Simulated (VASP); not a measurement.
Wanted: the native input for a VASP 6.6.1 run.

```yaml
Task: relaxation of cell and atoms
Functional: PBE
Potentials_or_basis: VASP PAW PBE potentials, release 64 (Zn, Cd, Se, S)
Cutoff: 520 eV
k_mesh: 6 × 6 × 2
Occupations: gaussian, width 0.15 eV
Spin: no spin polarisation
Further_INCAR_settings: PREC = Normal; LREAL = Auto; ALGO = Fast; EDIFF = 1e-05; ISYM = 0; IBRION = 2; EDIFFG = -0.03; NSW = 110; ISIF = 3
```

The structure of ZnCd3Se3S lies in POSCAR:

```
ZnCd3Se3S
1.0
    4.0656408100      0.0178792900     -0.0008446400
   -2.0173360100      3.5629090200      0.0875618800
   -0.0027935900      0.3327961400     14.0290457700
Zn Cd Se S
1 3 3 1
Direct
    0.9705888500      0.0017895300      0.9865181400
    0.7343216700      0.3221936200      0.4972209800
    0.3276412800      0.6831913800      0.7691193800
    0.3311164200      0.6736265600      0.2391556500
    0.5966384100      0.3000797700      0.6961566200
    0.9939372500      0.9736076600      0.1868960200
    0.3659943200      0.6993769900      0.4302324700
    0.3191263600      0.6450618500      0.9489682300
```

The cell was built by a generator and needn't be a form met in nature.

These files were run (other wordings do the same):

INCAR

```
PREC = Normal
ENCUT = 520
EDIFF = 1E-5
ISMEAR = 0
SIGMA = 0.15
LREAL = Auto
LASPH = True
NELM = 80
ALGO = Fast
ISIF = 3
LWAVE = False
LCHARG = False
GGA = PE
IBRION = 2
NSW = 110
EDIFFG = -0.03
ISYM = 0
KPAR = 4
```

KPOINTS

```
regular mesh
0
Gamma
  6 6 2
```

Potentials or basis: VASP PAW PBE potentials, release 64 (Zn, Cd, Se, S).

Run with:

```console
$ cat potpaw_PBE.64/Zn/POTCAR potpaw_PBE.64/Cd/POTCAR potpaw_PBE.64/Se/POTCAR potpaw_PBE.64/S/POTCAR > POTCAR
$ mpirun -np 4 vasp_std > vasp.out
```

Results of the run:

| Item | Value |
| --- | --- |
| Relaxed volume | 27.35 Å³/atom |
| Relaxed cell | a = 4.238 Å, b = 4.242 Å, c = 14.051 Å, α = 89.99°, β = 89.97°, γ = 119.98° |
| Space group after relaxing (to 0.05 Å) | Cm (No. 8) |
| Energy gained by relaxing | 164.7 meV/atom |
| Ionic steps | 37 |
| Pressure after relaxing | 0.0 GPa |
| Largest force after relaxing | 0.021 eV/Å |
| Band gap on the k mesh | 0.48 eV, direct |

It took 18 min on 4 MPI ranks on AMD EPYC 7R13 Processor (Zen 3) (shared host), peak memory 0.35 GiB a rank.

Refining the calculation:

The output of the VASP run above holds a warning:

```
You have a (more or less) 'small supercell' and for smaller cells
it is recommended to use the reciprocal-space projection scheme!
The real-space optimization is not efficient for small cells and it
is also less accurate ...
Therefore, set LREAL=.FALSE. in the INCAR file.
```

LREAL = Auto evaluates the projectors on a real-space grid. That approximation is meant to save time in large cells, and LREAL = .FALSE. avoids its error.

The run was repeated with this line in the INCAR, and nothing else changed:

```
LREAL = .FALSE.
```

The warning no longer appears.

|  | first run | second run |
| --- | --- | --- |
| relaxed volume per atom (Å³) | 27.35 | 27.40 |
| relaxed length of the first cell vector (Å) | 4.238 | 4.245 |
| relaxed length of the second cell vector (Å) | 4.242 | 4.249 |
| relaxed length of the third cell vector (Å) | 14.051 | 14.034 |
| gap on the k mesh (eV) | 0.48 | 0.49 |

Here the values hardly move, which could only be known by checking.

Both runs used VASP 6.6.1, the later one in a build with local bug fixes. The second took 52 min on one core of an Intel Xeon Platinum 8375C, on a shared host.
